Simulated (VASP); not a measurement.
# Which magnetic order does VSi2 take?, part 2 of 4

Aim: compare collinear orders of VSi2. The start is a cell from a database of measured crystal structures.

VASP 6.6.1, plane waves and PAW; the level of theory is named at each step.

Still holding for the runs below: The magnetic state follows from one typed start and may not be the lowest. The k-mesh is coarse for a metal. A U on the itinerant d states of such a compound is hard to justify; it moves the bands at the Fermi level and favours large moments.

So far: The structure; Magnetic order, start order fm, signs ++++++.

### 2. Magnetic order, start order fm, signs ++++++ (continued)

Level of this step: PBEsol, DFT+U (V d 3 eV), spin-polarised, from parallel moments; plane waves and PAW (V, Si) (VASP).

Force by atom:

| atom | x (eV/Å) | y (eV/Å) | z (eV/Å) | size |
| --- | --- | --- | --- | --- |
| V1 | 0.0000 | 0.0000 | 0.0000 | 0.0000 |
| V2 | 0.0000 | 0.0000 | 0.0000 | 0.0000 |
| V3 | 0.0000 | 0.0000 | 0.0465 | 0.0465 |
| V4 | 0.0000 | 0.0000 | 0.0465 | 0.0465 |
| V5 | 0.0000 | 0.0000 | -0.0465 | 0.0465 |
| V6 | 0.0000 | 0.0000 | -0.0465 | 0.0465 |
| Si7 | 0.0768 | 0.0443 | 0.0000 | 0.0887 |
| Si8 | 0.0768 | 0.0443 | 0.0000 | 0.0887 |
| Si9 | 0.0853 | -0.0500 | 0.0007 | 0.0989 |
| Si10 | 0.0853 | -0.0500 | 0.0007 | 0.0989 |
| Si11 | 0.0006 | -0.0989 | -0.0007 | 0.0989 |
| Si12 | 0.0006 | -0.0989 | -0.0007 | 0.0989 |
| Si13 | -0.0768 | -0.0443 | 0.0000 | 0.0887 |
| Si14 | -0.0768 | -0.0443 | 0.0000 | 0.0887 |
| Si15 | -0.0853 | 0.0500 | 0.0007 | 0.0989 |
| Si16 | -0.0853 | 0.0500 | 0.0007 | 0.0989 |
| Si17 | -0.0006 | 0.0989 | -0.0007 | 0.0989 |
| Si18 | -0.0006 | 0.0989 | -0.0007 | 0.0989 |

Spin density in the ab plane at fractional z = 0.000, with atoms of V and Si within 0.2 Å of it.

Ten even steps from '_' (-0.01 e/Å³) to '@' (0.44 e/Å³), each cell a mean:
```
________::##@@**..________________::##@@**..________
________--++==::__________________--++==::__________
________..::..____________________..::..____________
____________________________________________________
____________________________________________________
____________________________________________________
____________________________________________________
____________________________________________________
________________....______________________....______
____________..----..__________________..----..______
__________::++##++..________________::++##++..______
________..++@@@@==..______________..++@@@@==..______
```
Columns run along a (9.1 Å), rows up along b (4.6 Å). Atoms in or near the plane, at fractional coordinates: V at (0.25, 0.00), V at (0.75, 0.00), Si at (0.42, 0.67), Si at (0.92, 0.67), Si at (0.08, 0.33), Si at (0.58, 0.33).

Valence density in the ab plane at fractional z = 0.000, with atoms of V and Si within 0.2 Å of it. It is the smooth field of the valence electrons, not physical close to the nuclei.

Ten steps, logarithmic in the rise over the least value, from '0' (-0.1 e/Å³) to '9' (2.0 e/Å³), each cell a mean:
```
66667999766666666799976666
66667887666666666788766666
66666666666566666666666656
66666666664056666666666405
66666666664566666666666456
66666666666666666666666666
66666666666666666666666666
65156666666666515666666666
64466666666666446666666666
66666667766666666666776666
66666789876666666678987666
66667899866666666789986666
```
Columns run along a (9.1 Å), rows up along b (4.6 Å). Atoms in or near the plane, at fractional coordinates: V at (0.25, 0.00), V at (0.75, 0.00), Si at (0.42, 0.67), Si at (0.92, 0.67), Si at (0.08, 0.33), Si at (0.58, 0.33).

The largest moment at the end is 0.67 μB, and the cell's total moment is 3.36 μB.

### 3. Magnetic order, start order AFM 1, signs +-+-+-

This step: PBEsol, DFT+U (V d 3 eV), spin-polarised, from moments of both signs; plane waves and PAW (V, Si) (VASP 6.6.1).

INCAR

```
SYSTEM = VSi2
PREC = Normal
ENCUT = 350
EDIFF = 1E-06
NELM = 150
ISMEAR = 0
SIGMA = 0.05
LREAL = Auto
ALGO = Normal
GGA = PS
NBANDS = 63
ISPIN = 2
MAGMOM = 2 -2 2 -2 2 -2 0 0 0 0 0 0 0 0 0 0 0 0
LDAU = .TRUE.
LDAUTYPE = 2
LDAUL = 2 -1
LDAUU = 3 0
LDAUJ = 0 0
LDAUPRINT = 1
LASPH = .TRUE.
LMAXMIX = 4
LORBIT = 11
LWAVE = .FALSE.
LCHARG = .TRUE.
KPAR = 2
AMIX = 0.2
BMIX = 1E-04
AMIX_MAG = 0.8
BMIX_MAG = 1E-04
```

POSCAR

```
VSi2
1.0
    9.1452000000      0.0000000000      0.0000000000
   -2.2863000000      3.9599877613      0.0000000000
    0.0000000000      0.0000000000      6.3744000000
V Si
6 12
Direct
    0.0000000000      0.5000000000      0.3333333333
    0.5000000000      0.5000000000      0.3333333333
    0.2500000000      0.5000000000      0.6666666667
    0.7500000000      0.5000000000      0.6666666667
    0.2500000000      0.0000000000      0.0000000000
    0.7500000000      0.0000000000      0.0000000000
    0.1626000000      0.1626000000      0.3333333333
    0.6626000000      0.1626000000      0.3333333333
    0.0813000000      0.8374000000      0.6666666667
    0.5813000000      0.8374000000      0.6666666667
    0.4187000000      0.6748000000      0.0000000000
    0.9187000000      0.6748000000      0.0000000000
    0.3374000000      0.8374000000      0.3333333333
    0.8374000000      0.8374000000      0.3333333333
    0.4187000000      0.1626000000      0.6666666667
    0.9187000000      0.1626000000      0.6666666667
    0.0813000000      0.3252000000      0.0000000000
    0.5813000000      0.3252000000      0.0000000000
```

KPOINTS

```
Automatic mesh
0
Gamma
4 4 3
0 0 0
```

PAW data sets: V and Si (PBE family, release 64).

Launch:

```
mpirun -np 2 vasp_std
```

The log of the run:

```text
[banner, memory and clock lines left out]
running    2 mpi-ranks, on    1 nodes
[...]
[... a notice as in an earlier step ...]

 LDA part: xc-table for (Slater+PW92), standard interpolation
 POSCAR, INCAR and KPOINTS ok, starting setup
[...]
entering main loop
       N       E                     dE             d eps       ncg     rms          rms(c)
DAV:   1     0.458270213412E+03    0.45827E+03   -0.19621E+04  5292   0.881E+02
DAV:   2    -0.544350929209E+02   -0.51271E+03   -0.48029E+03  5292   0.271E+02
DAV:   3    -0.126489157354E+03   -0.72054E+02   -0.66095E+02  7392   0.961E+01
DAV:   4    -0.131243063861E+03   -0.47539E+01   -0.45988E+01  8760   0.326E+01
[...]
DAV:  80    -0.115925230162E+03    0.13123E-03   -0.62219E-05  8936   0.439E-02    0.294E-01
DAV:  81    -0.115926849313E+03   -0.16192E-02   -0.91187E-03 10273   0.593E-01    0.281E-01
DAV:  82    -0.115926928644E+03   -0.79331E-04   -0.48910E-04  6792   0.109E-01    0.288E-01
 hard stop encountered!  aborting job ...
|                                                                             |
|           W    W    AA    RRRRR   N    N  II  N    N   GGGG   !!!           |
|           W    W   A  A   R    R  NN   N  II  NN   N  G    G  !!!           |
|           W    W  A    A  R    R  N N  N  II  N N  N  G       !!!           |
|           W WW W  AAAAAA  RRRRR   N  N N  II  N  N N  G  GGG   !            |
|           WW  WW  A    A  R   R   N   NN  II  N   NN  G    G                |
|           W    W  A    A  R    R  N    N  II  N    N   GGGG   !!!           |
|                                                                             |
|     The electronic self-consistency was not achieved in the given           |
|     number of steps (NELM). The forces and other quantities evaluated       |
|     might not be reliable so examine the results carefully. If you find     |
|     spurious results, we suggest increasing NELM, if you were close to      |
|     convergence or switching to a different ALGO or adjusting the           |
|     density mixing parameters otherwise.                                    |
|                                                                             |

 soft stop encountered!  aborting job ...
   1 F= -.11592693E+03 E0= -.11592084E+03  d E =-.121673E-01  mag=     0.0000
 deleting file STOPCAR
```

Wall time 20 min (2 MPI ranks of AMD EPYC 7R43, shared host); peak memory 0.64 GiB.

The run was stopped at its time limit, and its numbers are not used.

### 4. Magnetic order, start order AFM 2, signs +++---

Edit INCAR of step 3 so:

```diff
@@ -12,3 +12,3 @@
 ISPIN = 2
-MAGMOM = 2 -2 2 -2 2 -2 0 0 0 0 0 0 0 0 0 0 0 0
+MAGMOM = 2 2 2 -2 -2 -2 0 0 0 0 0 0 0 0 0 0 0 0
 LDAU = .TRUE.
@@ -23,3 +23,3 @@
 LWAVE = .FALSE.
-LCHARG = .TRUE.
+LCHARG = .FALSE.
 KPAR = 2
```

POSCAR is that of step 3.

KPOINTS is that of step 3.

Launch:

```
mpirun -np 2 vasp_std
```

The log of the run:

```text
[... set-up lines as in an earlier step ...]
 entering main loop
       N       E                     dE             d eps       ncg     rms          rms(c)
DAV:   1     0.458001968617E+03    0.45800E+03   -0.19638E+04  5040   0.880E+02
DAV:   2    -0.544807400844E+02   -0.51248E+03   -0.48022E+03  5040   0.272E+02
DAV:   3    -0.126608644825E+03   -0.72128E+02   -0.66059E+02  7141   0.963E+01
DAV:   4    -0.131383697435E+03   -0.47751E+01   -0.46141E+01  8312   0.327E+01
[...]
DAV:  42    -0.115907283203E+03   -0.63109E-04   -0.58936E-04  7592   0.136E-01    0.118E-01
DAV:  43    -0.115907284748E+03   -0.15456E-05   -0.40651E-05  6137   0.354E-02    0.127E-01
DAV:  44    -0.115907285452E+03   -0.70397E-06   -0.42526E-06  5912   0.169E-02
   1 F= -.11590729E+03 E0= -.11590322E+03  d E =-.812839E-02  mag=    -0.3664
```

Run time: 13 min. Hardware: 2 MPI ranks; peak memory 0.63 GiB.

OUTCAR, selected parts (step 4):

```text
  Total       -2.0103361     -2.2575702     -0.9646568     -0.0569070      0.0000000      0.0000000
  in kB      -13.9525275    -15.6684301     -6.6950996     -0.3949574      0.0000000      0.0000000
  external PRESSURE =     -12.1053524 kB  Pullay stress =       0.0000000 kB

 POSITION                                       TOTAL-FORCE (eV/Angst)
 -----------------------------------------------------------------------------------
     -1.14315      1.97999      2.12480         0.051384      0.053677      0.039437
      3.42945      1.97999      2.12480        -0.051384     -0.053677      0.039437
      1.14315      1.97999      4.24960         0.000000      0.000000     -0.009201
      5.71575      1.97999      4.24960         0.000000      0.000000     -0.064789
      2.28630      0.00000      0.00000         0.000000      0.000000     -0.022943
      6.85890      0.00000      0.00000        -0.000000      0.000000      0.031738
      1.11526      0.64389      2.12480        -0.023315      0.026032     -0.030647
      5.68786      0.64389      2.12480         0.019464      0.045582      0.012641
     -1.17104      3.31609      4.24960        -0.006867     -0.051102     -0.006301
      3.40156      3.31609      4.24960         0.145829      0.044647     -0.010485
      2.28630      2.67220      0.00000        -0.016369      0.010729      0.023470
      6.85890      2.67220      0.00000        -0.095149     -0.042739      0.004483
      1.17104      3.31609      2.12480         0.023315     -0.026032     -0.030647
      5.74364      3.31609      2.12480        -0.019464     -0.045582      0.012641
[...]
-----------------------------------------------------------------------------------
    total drift:                                0.000000      0.000000     -0.000450

  FREE ENERGIE OF THE ION-ELECTRON SYSTEM (eV)
  ---------------------------------------------------
  free  energy   TOTEN  =      -115.9072854521 eV

  energy  without entropy=     -115.8991570658  energy(sigma->0) =     -115.90322126

 magnetization (x)
# of ion       s       p       d       tot
------------------------------------------
    1        0.009   0.015   0.601   0.626
    2        0.009   0.015   0.601   0.626
    3        0.005   0.007   0.326   0.337
    4       -0.006  -0.009  -0.545  -0.560
    5       -0.007  -0.014  -0.521  -0.542
    6       -0.011  -0.018  -0.920  -0.949
    7       -0.001  -0.006   0.000  -0.007
    8        0.002   0.002   0.000   0.004
    9       -0.001  -0.004   0.000  -0.004
   10        0.004   0.009   0.000   0.013
   11        0.000   0.000   0.000   0.001
   12        0.004   0.013   0.000   0.017
   13       -0.001  -0.006   0.000  -0.007
[...]
--------------------------------------------------
tot          0.013   0.025  -0.456  -0.418

[... 1 part as in an earlier step ...]

[... 2 further parts left out ...]
[key lines of the parts left out:]
E-fermi :   9.9836
```

Spin moment in the PAW sphere by atom:

| atom | spin moment in the PAW sphere (μB) |
| --- | --- |
| V1 | 0.626 |
| V2 | 0.626 |
| V3 | 0.337 |
| V4 | -0.560 |
| V5 | -0.542 |
| V6 | -0.949 |
| Si7 | -0.007 |
| Si8 | 0.004 |
| Si9 | -0.004 |
| Si10 | 0.013 |
| Si11 | 0.001 |
| Si12 | 0.017 |
| Si13 | -0.007 |
| Si14 | 0.004 |
| Si15 | -0.004 |
| Si16 | 0.013 |
| Si17 | 0.001 |
| Si18 | 0.017 |

The total moment is the log's last value; OUTCAR's line is one cycle older.

The largest moment at the end is 0.95 μB, and the cell's total moment is -0.37 μB.

### 5. Magnetic order, start order AFM 3, signs +-+--+

Edit INCAR of step 4 so:

```diff
@@ -12,3 +12,3 @@
 ISPIN = 2
-MAGMOM = 2 2 2 -2 -2 -2 0 0 0 0 0 0 0 0 0 0 0 0
+MAGMOM = 2 -2 2 -2 -2 2 0 0 0 0 0 0 0 0 0 0 0 0
 LDAU = .TRUE.
```

POSCAR is that of step 4.

KPOINTS is that of step 4.

Launch:

```
mpirun -np 2 vasp_std
```

The log of the run:

```text
[... set-up lines as in an earlier step ...]
 entering main loop
       N       E                     dE             d eps       ncg     rms          rms(c)
DAV:   1     0.460127237688E+03    0.46013E+03   -0.19694E+04  5292   0.882E+02
DAV:   2    -0.538503545050E+02   -0.51398E+03   -0.48149E+03  5292   0.271E+02
DAV:   3    -0.126694564191E+03   -0.72844E+02   -0.66656E+02  7528   0.960E+01
DAV:   4    -0.131390516434E+03   -0.46960E+01   -0.45395E+01  8736   0.324E+01
[...]
DAV:  25    -0.115929298073E+03   -0.58362E-05   -0.43548E-05  6704   0.389E-02    0.812E-03
DAV:  26    -0.115929299609E+03   -0.15361E-05   -0.85685E-06  7664   0.158E-02    0.692E-03
DAV:  27    -0.115929300292E+03   -0.68245E-06   -0.64424E-06  6776   0.118E-02
   1 F= -.11592930E+03 E0= -.11592341E+03  d E =-.117739E-01  mag=     0.0000
```

The job ended after 9.9 min (2 MPI ranks; peak memory 0.63 GiB; 19 min of CPU time).

OUTCAR, selected parts (step 5):

```text
  Total       -1.9125227     -2.4218839     -0.8852340      0.4411197     -0.0002427     -0.0004207
  in kB      -13.2736640    -16.8088320     -6.1438740      3.0615453     -0.0016845     -0.0029197
  external PRESSURE =     -12.0754567 kB  Pullay stress =       0.0000000 kB

 POSITION                                       TOTAL-FORCE (eV/Angst)
 -----------------------------------------------------------------------------------
     -1.14315      1.97999      2.12480         0.000052     -0.000090      0.000000
      3.42945      1.97999      2.12480         0.000052     -0.000090      0.000000
      1.14315      1.97999      4.24960        -0.000133     -0.000016      0.108038
      5.71575      1.97999      4.24960        -0.000133     -0.000016      0.108038
      2.28630      0.00000      0.00000         0.000080      0.000107     -0.108038
      6.85890      0.00000      0.00000         0.000080      0.000107     -0.108038
      1.11526      0.64389      2.12480        -0.006941     -0.003980     -0.000036
      5.68786      0.64389      2.12480        -0.006941     -0.003980     -0.000036
     -1.17104      3.31609      4.24960         0.047426     -0.044014      0.147035
      3.40156      3.31609      4.24960         0.047426     -0.044014      0.147035
      2.28630      2.67220      0.00000         0.014405     -0.063079     -0.147035
      6.85890      2.67220      0.00000         0.014405     -0.063079     -0.147035
      1.17104      3.31609      2.12480         0.006917      0.004021      0.000036
      5.74364      3.31609      2.12480         0.006917      0.004021      0.000036
[...]
-----------------------------------------------------------------------------------
    total drift:                               -0.000031      0.000054      0.000003

  FREE ENERGIE OF THE ION-ELECTRON SYSTEM (eV)
  ---------------------------------------------------
  free  energy   TOTEN  =      -115.9293002918 eV

  energy  without entropy=     -115.9175263800  energy(sigma->0) =     -115.92341334

 magnetization (x)
# of ion       s       p       d       tot
------------------------------------------
    1        0.014   0.025   1.178   1.217
    2       -0.014  -0.025  -1.178  -1.217
    3        0.000   0.000   0.001   0.001
    4       -0.000  -0.000  -0.001  -0.001
    5       -0.000  -0.000  -0.001  -0.001
    6        0.000   0.000   0.001   0.001
    7       -0.003  -0.005   0.000  -0.008
    8        0.003   0.005   0.000   0.008
    9       -0.005  -0.011   0.000  -0.016
   10        0.005   0.011   0.000   0.016
   11        0.005   0.011   0.000   0.016
   12       -0.005  -0.011   0.000  -0.016
   13        0.003   0.005   0.000   0.008
[...]
--------------------------------------------------
tot          0.000   0.000   0.000   0.000

[... 1 part as in an earlier step ...]

[... 2 further parts left out ...]
[key lines of the parts left out:]
E-fermi :   9.9140
```

The largest moment at the end is 1.22 μB, and the cell's total moment is 0.00 μB.

### 6. Magnetic order, start order ferri 4, signs ++++--

Edit INCAR of step 5 so:

```diff
@@ -12,3 +12,3 @@
 ISPIN = 2
-MAGMOM = 2 -2 2 -2 -2 2 0 0 0 0 0 0 0 0 0 0 0 0
+MAGMOM = 2 2 2 2 -2 -2 0 0 0 0 0 0 0 0 0 0 0 0
 LDAU = .TRUE.
```

POSCAR is that of step 5.

KPOINTS is that of step 5.

Launch:

```
mpirun -np 2 vasp_std
```

The log of the run:

```text
[... set-up lines as in an earlier step ...]
 entering main loop
       N       E                     dE             d eps       ncg     rms          rms(c)
DAV:   1     0.458168903988E+03    0.45817E+03   -0.19672E+04  5040   0.880E+02
DAV:   2    -0.543897383061E+02   -0.51256E+03   -0.48078E+03  5040   0.272E+02
DAV:   3    -0.126673938470E+03   -0.72284E+02   -0.66285E+02  7135   0.960E+01
DAV:   4    -0.131398939836E+03   -0.47250E+01   -0.45712E+01  8376   0.324E+01
[...]
DAV:  66    -0.115918169135E+03    0.40477E-03   -0.14287E-03  8696   0.226E-01    0.972E-01
DAV:  67    -0.115918049965E+03    0.11917E-03   -0.39346E-04  8288   0.113E-01    0.987E-01
DAV:  68    -0.115918056615E+03   -0.66503E-05   -0.58812E-05  6513   0.621E-02    0.994E-01
 hard stop encountered!  aborting job ...
 [... a notice as in an earlier step ...]

 soft stop encountered!  aborting job ...
   1 F= -.11591806E+03 E0= -.11591302E+03  d E =-.100749E-01  mag=     1.6778
 deleting file STOPCAR
```

Wall time 20 min (2 MPI ranks); peak memory 0.63 GiB.

The run was stopped at its time limit, and its numbers are not used.

### Getting the failed run to converge

The single point in step 6 didn't reach self-consistency before its time ran out. Late in its longest cycle it stood at:

```text
DAV:  66    -0.115918169135E+03    0.40477E-03   -0.14287E-03  8696   0.226E-01    0.972E-01
DAV:  67    -0.115918049965E+03    0.11917E-03   -0.39346E-04  8288   0.113E-01    0.987E-01
DAV:  68    -0.115918056615E+03   -0.66503E-05   -0.58812E-05  6513   0.621E-02    0.994E-01
```

The new tries, beside the failed run:

| run | outcome | wall time |
| --- | --- | --- |
| first run | out of time | 20 min |
| the same settings | not converged after 150 cycles | 6.6 min |
| more electronic steps | converged after 213 cycles | 9.3 min |

The first run was on 2 MPI ranks of AMD EPYC 7R43 (Zen 3), shared host. The new runs used another build of VASP 6.6.1, on 8 MPI ranks of AMD EPYC (Zen 4) in a virtual machine, shared host. The input that worked differs from the first in these lines:

```diff
-NELM = 150
+NELM = 400
-KPAR = 2
+KPAR = 8
```

KPAR shares the k points among the ranks. Started by `mpirun -np 8 vasp_std`, it ends with:

```text
DAV: 211    -0.115912389506E+03    0.18194E-02   -0.11632E-03  9456   0.217E-01    0.330E-01
DAV: 212    -0.115912280827E+03    0.10868E-03   -0.10442E-04  7761   0.521E-02    0.330E-01
DAV: 213    -0.115912280501E+03    0.32590E-06   -0.35585E-06  5921   0.126E-02
   1 F= -.11591228E+03 E0= -.11590741E+03  d E =-.974930E-02  mag=     1.2636
```

Among its results: energy -115.9074 eV; no gap; pressure -1.31 GPa; moment of the cell 1.264 μB. It met EDIFF with the density's residual, rms(c), still at 0.033, so the density is only roughly settled. The atoms that started with a large moment end with +0.64, +0.64, +0.65, +0.65, -0.50 and -0.50 μB. A cycle that is hard to converge can have several self-consistent states close together, and this doesn't show that it found the lowest.

(Part 2 of 4 ends here.)

[Lines on the potential files, build, host, timing and source positions are cut from VASP's logs without a mark.]

[Logs are printed without paths, hosts, clocks, repeated set-up lines and the standing remarks that a program may print on its own settings, such as how far it seeks lower states.]

[Hosts, paths, dates, database ids (printed as entryN), source tags and the programs' standing remarks are cut or masked in the printed files.]

[Runs that stopped without an error message from VASP are left out.]

[In band tables of VASP the shares of atoms and orbitals are scaled to a sum of 1 inside the atoms' spheres.]
